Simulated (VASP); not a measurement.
# MgZn4O (P-3m1) in VASP: further runs

Runs on MgZn4O. Level: PBE. Tasks: single point, relaxation of cell and atoms.

Program: VASP 6.6.1. These are calculated values, not measurements. Logs are shortened: lines on timing, memory, paths and dates and some standing lists are left out, and cuts for length are marked.

## Step 1: The cell of the first run

It takes space group P-3m1 (No. 164, trigonal). The conventional cell has a = 4.052 Å, b = 4.052 Å, c = 9.076 Å, α = 90.00°, β = 90.00°, γ = 120.00°. Within 3.6 Å of Mg (site symmetry -3m) lie 8 Zn at 2.76 Å. Zn (site symmetry 3m) has 3 Zn at 2.67 Å and 3 Mg at 2.76 Å within 3.5 Å. Within 2.4 Å of Zn (site symmetry 3m) lie 1 O at 1.78 Å. O (site symmetry -3m) has 2 Zn at 1.78 Å within 2.4 Å.

## Step 2: Single point, PBE

INCAR

```
PREC = Accurate
ENCUT = 520
EDIFF = 1E-6
ISMEAR = 0
SIGMA = 0.2
LREAL = False
LASPH = True
NELM = 80
ALGO = Normal
ISIF = 2
LWAVE = False
LCHARG = False
GGA = PE
NBANDS = 37
```

KPOINTS

```
Automatic mesh
0
Gamma
  4 4 3
```

POSCAR

```
MgZn4O
1.0
    4.0516101518     -0.0000000028      0.0000000000
   -2.0258050735      3.5087973191      0.0000000000
    0.0000000000      0.0000000000      9.0763175281
Mg Zn O
1 4 1
Direct
    0.0000000000      0.0000000000      0.5000000000
    0.3333333333      0.6666666667      0.3381616432
    0.6666666667      0.3333333333      0.6618383568
    0.0000000000      0.0000000000      0.1956710871
    0.0000000000      0.0000000000      0.8043289129
    0.0000000000      0.0000000000      0.0000000000
```

Potentials or basis: VASP PAW PBE potentials, release 64 (Mg, Zn, O).

Command:

```sh
> cat potpaw_PBE.64/Mg/POTCAR potpaw_PBE.64/Zn/POTCAR potpaw_PBE.64/O/POTCAR > POTCAR
> mpirun -np 1 vasp_std > vasp.out
```

OUTCAR:

```text
PREC = Accurate
   ENCUT = 520
   EDIFF = 1E-6
   ISMEAR = 0
   LREAL = False
   LASPH = True
   NELM = 80
   ISIF = 2
   GGA = PE

 ion  position               nearest neighbor table
   1  0.000  0.000  0.500-   2 2.76   3 2.76   3 2.76   2 2.76   3 2.76   2 2.76   4 2.76   5 2.76

   2  0.333  0.667  0.338-   4 2.67   4 2.67   4 2.67   1 2.76   1 2.76   1 2.76
   3  0.667  0.333  0.662-   5 2.67   5 2.67   5 2.67   1 2.76   1 2.76   1 2.76
   4  0.000  0.000  0.196-   6 1.78   2 2.67   2 2.67   2 2.67   1 2.76
   5  0.000  0.000  0.804-   6 1.78   3 2.67   3 2.67   3 2.67   1 2.76
   6  0.000  0.000  0.000-   4 1.78   5 1.78

  LATTYP: Found a hexagonal cell.
 ALAT       =     4.0516101518
 C/A-ratio  =     2.2401754335

  Lattice vectors:

 A1 = (   4.0516101518,  -0.0000000028,   0.0000000000)
 A2 = (  -2.0258050735,   3.5087973191,   0.0000000000)
 A3 = (   0.0000000000,   0.0000000000,   9.0763175281)

Analysis of symmetry for initial positions (statically):
=====================================================================
 Subroutine PRICEL returns:
 Original cell was already a primitive cell.

 Routine SETGRP: Setting up the symmetry group for a
 hexagonal supercell.

 Subroutine GETGRP returns: Found 12 space group operations
 (whereof 12 operations were pure point group operations)
 out of a pool of 24 trial point group operations.

The static configuration has the point symmetry D_3d.

Analysis of symmetry for dynamics (positions and initial velocities):
=====================================================================
 Subroutine PRICEL returns:
 Original cell was already a primitive cell.

 Routine SETGRP: Setting up the symmetry group for a
 hexagonal supercell.

 Subroutine GETGRP returns: Found 12 space group operations
 (whereof 12 operations were pure point group operations)
 out of a pool of 24 trial point group operations.

The dynamic configuration has the point symmetry D_3d.

 Subroutine INISYM returns: Found 12 space group operations
 (whereof 12 operations are pure point group operations),
 and found     1 'primitive' translations

----------------------------------------------------------------------------------------

                                     Primitive cell

  volume of cell :     129.0315

  direct lattice vectors                    reciprocal lattice vectors
     4.051610152 -0.000000003  0.000000000     0.246815454  0.142498969  0.000000000
    -2.025805073  3.508797319  0.000000000     0.000000000  0.284997938  0.000000000
     0.000000000  0.000000000  9.076317528     0.000000000  0.000000000  0.110176842

  length of vectors
     4.051610152  4.051610152  9.076317528     0.284997938  0.284997938  0.110176842

  position of ions in fractional coordinates (direct lattice)
     0.000000000  0.000000000  0.500000000
     0.333333333  0.666666667  0.338161643
     0.666666667  0.333333333  0.661838357
     0.000000000  0.000000000  0.195671087
     0.000000000  0.000000000  0.804328913
     0.000000000  0.000000000  0.000000000

  ion indices of the primitive-cell ions
   primitive index   ion index
                 1           1
                 2           2
                 3           3
                 4           4
                 5           5
                 6           6

----------------------------------------------------------------------------------------

 KPOINTS: Automatic mesh

Automatic generation of k-mesh.
 Grid dimensions read from file:
 generate k-points for:    4    4    3

 Generating k-lattice:

  Cartesian coordinates                     Fractional coordinates (reciprocal lattice)
     0.061703864  0.035624742  0.000000000     0.250000000  0.000000000  0.000000000
     0.000000000  0.071249484  0.000000000    -0.000000000  0.250000000  0.000000000
     0.000000000  0.000000000  0.036725614     0.000000000  0.000000000  0.333333333

  Length of vectors
     0.071249484  0.071249484  0.036725614

  Shift w.r.t. Gamma in fractional coordinates (k-lattice)
     0.000000000  0.000000000  0.000000000

 Subroutine IBZKPT returns following result:
 ===========================================

 Found      9 irreducible k-points:

 Following reciprocal coordinates:
            Coordinates               Weight
  0.000000  0.000000  0.000000      1.000000
  0.250000  0.000000  0.000000      6.000000
  0.500000  0.000000  0.000000      3.000000
  0.250000  0.250000  0.000000      6.000000
  0.000000  0.000000  0.333333      2.000000
  0.250000  0.000000  0.333333      6.000000
 -0.000000  0.250000  0.333333      6.000000
  0.500000  0.000000  0.333333      6.000000
  0.250000  0.250000  0.333333     12.000000
   k-points           NKPTS =      9   k-points in BZ     NKDIM =      9   number of bands    NBANDS=     37
   number of dos      NEDOS =    301   number of ions     NIONS =      6
   total plane-waves  NPLWV =  63000
   dimension x,y,z NGX =    30 NGY =   30 NGZ =   70
   dimension x,y,z NGXF=    60 NGYF=   60 NGZF=  140
   ions per type =               1   4   1
   NGX,Y,Z   is equivalent  to a cutoff of  12.31, 12.31, 12.82 a.u.
   NGXF,Y,Z  is equivalent  to a cutoff of  24.62, 24.62, 25.64 a.u.
 SYSTEM =  unknown system
   PREC   = accura    normal or accurate (medium, high low for compatibility)
   ISTART =      0    job   : 0-new  1-cont  2-samecut
   ICHARG =      2    charge: 1-file 2-atom 10-const
   ISPIN  =      1    spin polarized calculation?
   LNONCOLLINEAR =      F non collinear calculations
   LSORBIT =      F    spin-orbit coupling
   LASPH  =      T    aspherical Exc in radial PAW
   ENCUT  =  520.0 eV  38.22 Ry    6.18 a.u.   7.53  7.53 16.88*2*pi/ulx,y,z
   NELM   =     80;   NELMIN=  2; NELMDL= -5     # of ELM steps
   EDIFF  = 0.1E-05   stopping-criterion for ELM
   LREAL  =      F    real-space projection
   EDIFFG = 0.1E-04   stopping-criterion for IOM
   NSW    =      0    number of steps for IOM
   IBRION =     -1    ionic relax: 0-MD 1-quasi-New 2-CG
   NFREE  =      0    steps in history (QN), initial steepest desc. (CG)
   ISIF   =      2    stress and relaxation
   ISYM   =      2    0-nonsym 1-usesym 2-fastsym
   POTIM  = 0.5000    time-step for ionic-motion
   TEBEG  =    0.0;   TEEND  =   0.0 temperature during run
   PSTRESS=    0.0 pullay stress
   NELECT =      56.0000    total number of electrons
   NUPDOWN=      -1.0000    fix difference up-down
   EMIN   =  10.00;   EMAX   =-10.00  energy-range for DOS
   EFERMI =   0.00;   METHOD = LEGACY
   ISMEAR =     0;   SIGMA  =   0.20  broadening in eV -4-tet -1-fermi 0-gaus
   EFERMI_NEDOS =   21; number of points for ismear=-14 and -15
   IALGO  =     38    algorithm
   IMIX   =      4    mixing-type and parameters
     AMIX     =   0.40;   BMIX     =  1.00
     AMIX_MAG =   1.60;   BMIX_MAG =  1.00
  volume/ion in A,a.u.               =      21.51       145.12
  Fermi-wavevector in a.u.,A,eV,Ry     =   1.239478  2.342275 20.902722  1.536307
  Thomas-Fermi vector in A             =   2.373960
   LORBIT       =      0    0 simple, 1 ext, 2 COOP (PROOUT), +10 PAW based schemes
   GGA     = PE    functional components
   LHFCALC =     F    Hartree Fock is set to
   AEXX    =    0.0000 exact exchange contribution
   IVDW    =     0    specifies the selected vdW correction
   LEPSILON=     F    determine dielectric tensor
   LRPA    =     F    only Hartree local field effects (RPA)
 non-spin polarized calculation
 Gauss-broadening in eV      SIGMA  =   0.20
  energy-cutoff  :      520.00
  volume of cell :      129.03
 maximum number of plane-waves:      3499
   NGX = 15   NGY = 15   NGZ = 33

 number of electron      56.0000113 magnetization

 Free energy of the ion-electron system (eV)
  ---------------------------------------------------
  ext. energy  EPLUGINS =         0.00000000
  ---------------------------------------------------
  free energy    TOTEN  =       -11.13969726 eV

  energy without entropy =      -11.05844203  energy(sigma->0) =      -11.09906964

 E-fermi :   0.4405     XC(G=0):  -8.8296

 val. band max:        0.3986150631   @ k =  -0.0000   0.2500   0.3333
 cond. band min:       0.4869293264   @ k =   0.2500   0.2500   0.3333
 fundamental gap:      0.0883142634
 Fermi energy:         0.4405260873

 k-point     1 :       0.0000    0.0000    0.0000
  band No.  band energies     occupation
      1     -17.0760      2.00000
      2      -7.5543      2.00000
      3      -7.0956      2.00000
      4      -7.0011      2.00000
      5      -7.0011      2.00000
      6      -6.9891      2.00000
[... 29 lines left out ...]
     36       6.8759      0.00000
     37       6.8759      0.00000

 k-point     2 :       0.2500    0.0000    0.0000
  band No.  band energies     occupation
      1     -17.0554      2.00000
      2      -7.5244      2.00000
      3      -6.9869      2.00000
      4      -6.9833      2.00000
      5      -6.9832      2.00000
      6      -6.9686      2.00000
[... 29 lines left out ...]
     36       6.8606      0.00000
     37       7.9907      0.00000

 k-point     3 :       0.5000    0.0000    0.0000
  band No.  band energies     occupation
      1     -17.0346      2.00000
      2      -7.5063      2.00000
      3      -7.0109      2.00000
      4      -6.9661      2.00000
      5      -6.9424      2.00000
      6      -6.9419      2.00000
[... 29 lines left out ...]
     36       6.8295      0.00000
     37       7.4471      0.00000
[... 161 lines left out ...]
 k-point     8 :       0.5000    0.0000    0.3333
  band No.  band energies     occupation
      1     -17.0345      2.00000
      2      -7.5304      2.00000
      3      -6.9731      2.00000
      4      -6.9594      2.00000
      5      -6.9470      2.00000
      6      -6.9371      2.00000
[... 29 lines left out ...]
     36       5.7455      0.00000
     37       7.1136      0.00000

 k-point     9 :       0.2500    0.2500    0.3333
  band No.  band energies     occupation
      1     -17.0346      2.00000
      2      -7.5295      2.00000
      3      -6.9738      2.00000
      4      -6.9640      2.00000
      5      -6.9367      2.00000
      6      -6.9067      2.00000
[... 29 lines left out ...]
     36       7.4608      0.00000
     37       8.3727      0.00000

------------------------ aborting loop because EDIFF is reached ----------------------------------------

  FORCE on cell =-STRESS in cart. coord.  units (eV):
  Direction    XX          YY          ZZ          XY          YZ          ZX
  --------------------------------------------------------------------------------------
  -------------------------------------------------------------------------------------
  Total       -0.2421193     -0.2421193      0.6825041      0.0000000      0.0000000     -0.0000000
  in kB       -3.0063840     -3.0063840      8.4746204      0.0000000      0.0000000     -0.0000000
  external PRESSURE =       0.8206175 kB  Pullay stress =       0.0000000 kB

 VOLUME and BASIS-vectors are now :
 -----------------------------------------------------------------------------
  energy-cutoff  :      520.00
  volume of cell :      129.03
      direct lattice vectors                 reciprocal lattice vectors
     4.051610152 -0.000000003  0.000000000     0.246815454  0.142498969  0.000000000
    -2.025805073  3.508797319  0.000000000     0.000000000  0.284997938  0.000000000
     0.000000000  0.000000000  9.076317528     0.000000000  0.000000000  0.110176842

 POSITION                                       TOTAL-FORCE (eV/Angst)
 -----------------------------------------------------------------------------------
      0.00000      0.00000      4.53816         0.000000     -0.000000      0.000000
      0.00000      2.33920      3.06926        -0.000000     -0.000000     -0.045469
      2.02581      1.16960      6.00706         0.000000      0.000000      0.045469
      0.00000      0.00000      1.77597        -0.000000      0.000000      0.161849
      0.00000      0.00000      7.30034         0.000000      0.000000     -0.161849
      0.00000      0.00000      0.00000         0.000000     -0.000000      0.000000
 -----------------------------------------------------------------------------------
    total drift:                               -0.000000      0.000000      0.000000

  FREE ENERGIE OF THE ION-ELECTRON SYSTEM (eV)
  ---------------------------------------------------
  free  energy   TOTEN  =       -11.1396972595 eV

  energy  without entropy=      -11.0584420295  energy(sigma->0) =      -11.09906964
```

It took 36 s on 1 thread of AMD EPYC 9R45 (Zen 5), shared host; peak memory 0.21 GiB.

Results:

```
Free energy            : -11.1397 eV
Pressure               : 0.1 GPa
Largest force          : 0.162 eV/Å
Band gap on the k mesh : zero (band 28 reaches 3.62 eV, above the bottom of band 29 at 0.36 eV)
```

Forces on the atoms (eV/Å):
```
Mg   0.000  0.000  0.000
Zn   0.000  0.000 -0.045
Zn   0.000  0.000  0.045
Zn   0.000  0.000  0.162
Zn   0.000  0.000 -0.162
O    0.000  0.000  0.000
```

Stress tensor (GPa, compression positive):
```
-0.30  0.00  0.00
 0.00 -0.30  0.00
 0.00  0.00  0.85
```

Caveat: the k points lie up to 0.45 Å⁻¹ apart.

## Step 3: Relaxation of cell and atoms, PBE

This run uses another cell than the first one, of 16.64 Å³/atom, 0.774 times its volume.

INCAR

```
SYSTEM = MgZn4O
PREC = Accurate ; ENCUT = 600
EDIFF = 1E-6 ; ISMEAR = 0
SIGMA = 0.2 ; LREAL = .False.
LASPH = .True. ; NELM = 60
ALGO = Normal ; ISIF = 3
LWAVE = .False. ; LCHARG = .False.
GGA = PE ; IBRION = 2
NSW = 36 ; EDIFFG = -0.08
```

KPOINTS

```
regular mesh
0
Gamma
  4 4 3
  0 0 0
```

POSCAR

```
MgZn4O
1.0
    4.2440786700      0.0000000000      0.0000000000
   -2.1220393300      3.6754799400      0.0000000000
    0.0000000000      0.0000000000      6.3991862100
Mg Zn O
1 4 1
Direct
    0.0000000000      0.0000000000      0.5000000000
    0.3333333300      0.6666666700      0.3560115300
    0.6666666700      0.3333333300      0.6439884700
    0.0000000000      0.0000000000      0.2252258300
    0.0000000000      0.0000000000      0.7747741700
    0.0000000000      0.0000000000      0.0000000000
```

Potentials or basis: VASP PAW PBE potentials, release 64 (Mg, Zn, O).

Command:

```sh
> cat potpaw_PBE.64/Mg/POTCAR potpaw_PBE.64/Zn/POTCAR potpaw_PBE.64/O/POTCAR > POTCAR
> mpirun -np 1 vasp_std > vasp.out
```

Run time: 14 min. Hardware: 1 thread of AMD EPYC 9R45 (Zen 5), shared host; peak memory 0.23 GiB.

The run converged. Its results:

```yaml
Free_energy: -11.0256 eV
Relaxed_volume: 21.08 Å³/atom
Relaxed_cell: a = 4.026 Å, b = 4.026 Å, c = 9.010 Å, α = 90.00°, β = 90.00°, γ = 120.00°
Space_group_after_relaxing_to_0.05_Å: P-3m1 (No. 164)
Energy_gained_by_relaxing: 2201.9 meV/atom
Ionic_steps: 22
Pressure_after_relaxing: 0.1 GPa
Largest_force_after_relaxing: 0.080 eV/Å
Band_gap_on_the_k_mesh: zero (band 28 reaches 3.82 eV, above the bottom of band 29 at 0.41 eV)
```

Forces on the atoms (eV/Å):
```
Mg   0.000  0.000  0.000
Zn   0.000  0.000 -0.080
Zn   0.000  0.000  0.080
Zn   0.000  0.000  0.042
Zn   0.000  0.000 -0.042
O    0.000  0.000  0.000
```

Stress tensor (GPa, compression positive):
```
 0.21  0.00  0.00
 0.00  0.21  0.00
 0.00  0.00 -0.10
```

Step by step:
```
step  energy change (eV)  largest force (eV/Å)  pressure (GPa)  volume (Å³)
   1              0.0000                7.2201           63.89        99.82
   2             -3.5692                0.6753          -12.78       200.96
   3             -8.9621                6.7559            1.60       141.33
   4             -8.9817                6.9190            1.86       140.48
   5             -9.0259                7.4328            2.75       137.86
   6            -11.5885                3.1290           -5.93       150.91
   7            -11.8295                2.4055           -7.58       157.25
   8            -12.5591                4.6418            3.85       136.78
   9            -13.0517                0.2702           -2.43       143.46
  10            -13.0544                0.4392           -2.18       143.08
  11            -13.0545                0.5696           -1.98       142.81
  12            -13.1340                0.1765           -1.40       137.56
  13            -13.1680                0.2721           -0.57       132.21
  14            -13.1683                0.3169           -0.47       131.66
  15            -13.1756                0.1947            0.61       129.48
  16            -13.1761                0.1954            0.32       129.93
  17            -13.1860                0.1826            0.25       129.35
  18            -13.2045                0.1470            0.16       127.58
  19            -13.1988                0.0729            0.03       123.95
  20            -13.2083                0.1039            0.15       125.97
  21            -13.2085                0.1131            0.09       126.33
  22            -13.2115                0.0799            0.11       126.45
```

Final structure:
```
Mg Zn O
1.0
     4.02561    0.00000    0.00000
    -2.01280    3.48628    0.00000
     0.00000    0.00000    9.01008
Mg Zn O
1 4 1
Direct
  0.00000 0.00000 0.50000
  0.33333 0.66667 0.34039
  0.66667 0.33333 0.65961
  0.00000 0.00000 0.19717
  0.00000 0.00000 0.80283
  0.00000 0.00000 0.00000
```

Levels at points of the mesh, in eV from the Fermi level:
```tsv
k point	band 25	band 26	band 27	band 28	band 29	band 30	band 31	band 32
(0.00, 0.00, 0.00)	-2.06	-1.49	-1.49	3.31	3.98	3.98	4.17	4.17
(0.50, 0.00, 0.00)	-2.36	-2.11	-1.96	-1.69	0.91	1.39	1.56	2.72
```

Caveat: the k points lie up to 0.45 Å⁻¹ apart in the final cell; the volume moved by over 15 % at a fixed basis, so the end points are rough; the relaxation stopped at a loose force limit of 0.08 eV/Å, so its end isn't a converged minimum.

(Part 1 of 2 ends here.)

The «fundamental gap» in VASP's log is the distance between the sampled levels on either side of the Fermi energy, which even a metal has on a finite mesh.
